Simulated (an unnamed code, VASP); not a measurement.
# Cross-check of SnO2 between VASP and the unnamed code, part 2 of 2

One calculation is typed for both programs; each brings its own data sets. How far apart do they land? Of the first pair: The structure shown is the end of the unnamed-code relaxation below.

VASP 6.6.1 and the unnamed code.

So far: The starting structure; the unnamed code: relaxation, PBE; VASP: single point, PBE, relaxed cell, pair 1; Side by side.

## 6. VASP: single point, PBE, start cell, pair 2

Level of this step: PBE; plane waves and PAW (Sn_d, O) (VASP).

The same cell, functional, mesh and smearing now go to VASP, with its own data sets.

Contents of INCAR:

```
SYSTEM = SnO2
PREC = Accurate
ENCUT = 520
EDIFF = 1E-06
NELM = 120
ISMEAR = 0
SIGMA = 0.1
LREAL = .FALSE.
ALGO = Normal
GGA = PE
NBANDS = 19
LORBIT = 11
LWAVE = .FALSE.
LCHARG = .FALSE.
ISIF = 2
LDIPOL = .TRUE.
IDIPOL = 3
DIPOL = 0.5 0.5 0.348
LVHAR = .TRUE.
LASPH = .TRUE.
GGA_COMPAT = .FALSE.
EFERMI = MIDGAP
NELMDL = -8
KPAR = 2
```

Contents of POSCAR:

```
SnO2
1.0
    3.3199970000      0.0000000000      0.0000000000
   -1.6599990000      2.8752020000      0.0000000000
    0.0000000000      0.0000000000     28.7000000000
Sn O
1 2
Direct
    0.3333333758      0.6666665507      0.3484320557
    0.6666669254      0.3333334493      0.3911149826
    0.6666669254      0.3333334493      0.3057491289
```

Contents of KPOINTS:

```
Automatic mesh
0
Gamma
15 15 1
0 0 0
```

The projector-augmented-wave data sets are Sn_d and O (PBE family, release 64).

Started as:

```bash
$ mpirun -np 2 vasp_std
```

Numbers of over 12 decimals in the logs are rounded to 6 here.

The program printed:

```text
[... set-up lines as in an earlier step ...]
 entering main loop
       N       E                     dE             d eps       ncg     rms          rms(c)
DAV:   1     0.224187696413E+03    0.22419E+03   -0.11444E+04  1226   0.110E+03
DAV:   2     0.166722404988E+02   -0.20752E+03   -0.19941E+03  1444   0.259E+02
DAV:   3    -0.182882940696E+02   -0.34961E+02   -0.34185E+02  1206   0.124E+02
DAV:   4    -0.194105018844E+02   -0.11222E+01   -0.11208E+01  1381   0.267E+01
[...]
DAV:  20    -0.163198737458E+02   -0.50835E-05   -0.58483E-07  1088   0.400E-03    0.107E-03
DAV:  21    -0.163198748629E+02   -0.11171E-05   -0.82964E-08  1081   0.244E-03    0.570E-04
DAV:  22    -0.163198757386E+02   -0.87571E-06   -0.65607E-08   981   0.142E-03
   1 F= -.16319876E+02 E0= -.16316922E+02  d E =-.590756E-02
```

Hardware: 2 MPI ranks of Intel Xeon Platinum 8375C at 2.90GHz (Ice Lake), shared host.

From OUTCAR (step 6):

```text
  Total       -5.7771074     -5.7771084     -0.3346025      0.0000010     -0.0000000      0.0000000
  in kB      -33.7857120    -33.7857180     -1.9568243      0.0000059     -0.0000000      0.0000000
  external PRESSURE =     -23.1760848 kB  Pullay stress =       0.0000000 kB

 POSITION                                       TOTAL-FORCE (eV/Angst)
 -----------------------------------------------------------------------------------
      0.00000      1.91680     10.00000         0.000000      0.000000      0.000000
      1.66000      0.95840     11.22500        -0.000000     -0.000000     -0.113780
      1.66000      0.95840      8.77500        -0.000000     -0.000000      0.113780
 -----------------------------------------------------------------------------------
    total drift:                               -0.001689     -0.000734     -0.000105

  FREE ENERGIE OF THE ION-ELECTRON SYSTEM (eV)
  ---------------------------------------------------
  free  energy   TOTEN  =       -16.3198757386 eV

  energy  without entropy=      -16.3139681745  energy(sigma->0) =      -16.31692196

[... 3 further parts left out ...]
[key lines of the parts left out:]
E-fermi :  -5.9627
```

The run ends at a pressure of -2.32 GPa, with forces up to 0.11 eV/Å.

## 7. Side by side

What differs besides the data sets and the points named for the pairs above, as far as they apply: the unnamed code takes its cutoff from its data sets, VASP runs at 520 eV. Total energies have different zeros and are not compared.

Forces (eV/Å; atoms numbered as in POSCAR):

```
atom       unnamed x, y, z          VASP x, y, z
 Sn1   0.000, 0.000, 0.000   0.000, 0.000, 0.000
  O2  0.000, 0.000, -0.149  0.000, 0.000, -0.114
  O3   0.000, 0.000, 0.149   0.000, 0.000, 0.114
```

The forces differ by 17 meV/Å r.m.s., which is 30.9 % of the r.m.s. force of 0.054 eV/Å (both taken over all components). Where the cell holds vacuum, a pressure given here is an average over it and none of the material.

## 8. The unnamed code: relaxation, PBE

This run makes the geometry at which the two programs are then compared.

The structure compared here is the end of the unnamed-code relaxation.

This is the run of step 5 again, met here at its other cell.

## 9. VASP: single point, PBE, relaxed cell, pair 3

The same cell, functional, mesh and smearing now go to VASP, with its own data sets.

INCAR is that of step 6.

Contents of POSCAR:

```
SnO2
1.0
    3.1015086663      0.0000000000      0.0000000000
   -1.5507543331      2.6859852950      0.0000000000
    0.0000000000      0.0000000000     28.7000000000
Sn O
1 2
Direct
    0.3333333333      0.6666666667      0.3484320557
    0.6666666667      0.3333333333      0.3912981121
    0.6666666667      0.3333333333      0.3055659994
```

KPOINTS is that of step 6.

Started as:

```bash
$ mpirun -np 2 vasp_std
```

The program printed:

```text
[... set-up lines as in an earlier step ...]
 entering main loop
       N       E                     dE             d eps       ncg     rms          rms(c)
DAV:   1     0.235075313073E+03    0.23508E+03   -0.11825E+04  1218   0.113E+03
DAV:   2     0.138809963947E+02   -0.22119E+03   -0.21338E+03  1440   0.275E+02
DAV:   3    -0.187304124253E+02   -0.32611E+02   -0.32228E+02  1233   0.128E+02
DAV:   4    -0.196952938184E+02   -0.96488E+00   -0.96426E+00  1514   0.265E+01
[...]
DAV:  20    -0.167283227213E+02   -0.43129E-05   -0.30636E-07  1082   0.549E-03    0.534E-04
DAV:  21    -0.167283240562E+02   -0.13349E-05   -0.74393E-08  1076   0.182E-03    0.225E-04
DAV:  22    -0.167283244453E+02   -0.38910E-06   -0.26408E-08  1047   0.130E-03
   1 F= -.16728324E+02 E0= -.16728324E+02  d E =-.106321E-06
```

Hardware: 2 MPI ranks of Intel Xeon Platinum 8375C at 2.90GHz (Ice Lake), shared host.

From OUTCAR (step 9):

```text
  Total        0.1768027      0.1768027      0.1176115      0.0000000      0.0000000     -0.0000000
  in kB        1.1847885      1.1847885      0.7881372      0.0000000      0.0000000     -0.0000000
  external PRESSURE =       1.0525714 kB  Pullay stress =       0.0000000 kB

 POSITION                                       TOTAL-FORCE (eV/Angst)
 -----------------------------------------------------------------------------------
     -0.00000      1.79066     10.00000        -0.000000      0.000000      0.000000
      1.55075      0.89533     11.23026         0.000000     -0.000000      0.071889
      1.55075      0.89533      8.76974         0.000000     -0.000000     -0.071889
 -----------------------------------------------------------------------------------
    total drift:                               -0.000000      0.000000     -0.000027

  FREE ENERGIE OF THE ION-ELECTRON SYSTEM (eV)
  ---------------------------------------------------
  free  energy   TOTEN  =       -16.7283244453 eV

  energy  without entropy=      -16.7283243390  energy(sigma->0) =      -16.72832439

[... 2 parts as in an earlier step ...]

[... 1 further part left out ...]
[key lines of the parts left out:]
E-fermi :  -5.9162
```

The run ends at a pressure of 0.11 GPa, with forces up to 0.072 eV/Å.

## 10. Comparison

Both answers:

```
              quantity  unnamed  VASP  difference
gap on the k mesh (eV)   0.650  0.619      +0.031
```

Forces (eV/Å; atoms numbered as in POSCAR):

```
atom      unnamed x, y, z          VASP x, y, z
 Sn1  0.000, 0.000, 0.000   0.000, 0.000, 0.000
  O2  0.000, 0.000, 0.000   0.000, 0.000, 0.072
  O3  0.000, 0.000, 0.000  0.000, 0.000, -0.072
```

The forces differ by 34 meV/Å r.m.s., where the r.m.s. force is 0.000 eV/Å in the unnamed code and 0.034 eV/Å in VASP: the atoms lie near their places of rest in the unnamed code, so a percentage would say little (all taken over all components). A gap on the mesh is an upper bound, since the band edges may lie between its points. Where the cell holds vacuum, a pressure given here is an average over it and none of the material.

## 11. What came out

| Quantity | Value |
| --- | --- |
| r.m.s. force difference (single point, PBE, relaxed cell, pair 1) | 34 meV/Å |
| r.m.s. force difference (single point, PBE, start cell, pair 2) | 17 meV/Å |
| r.m.s. force difference (single point, PBE, relaxed cell, pair 3) | 34 meV/Å |

The r.m.s. force difference is 34 meV/Å (single point, PBE, relaxed cell, pair 1), beyond the 12 meV/Å picked in this series as the mark of a large difference. What causes the difference of the single point, PBE, relaxed cell, pair 1 pair stays open here. What causes the difference of the single point, PBE, start cell, pair 2 pair stays open here. What causes the difference of the single point, PBE, relaxed cell, pair 3 pair stays open here. 3 further pairs of this series are not shown here. How closely two codes agree says nothing of how well the functional describes the real material.

[Lines on the potential files, build, host, timing and source positions are cut from VASP's logs without a mark.]

[Logs are printed without paths, hosts, clocks, repeated set-up lines and the standing remarks that a program may print on its own settings, such as how far it seeks lower states.]

[Hosts, paths, dates, database ids (printed as entryN), source tags and the programs' standing remarks are cut or masked in the printed files.]

[VASP runs that did not converge can be left out without a line of their own.]
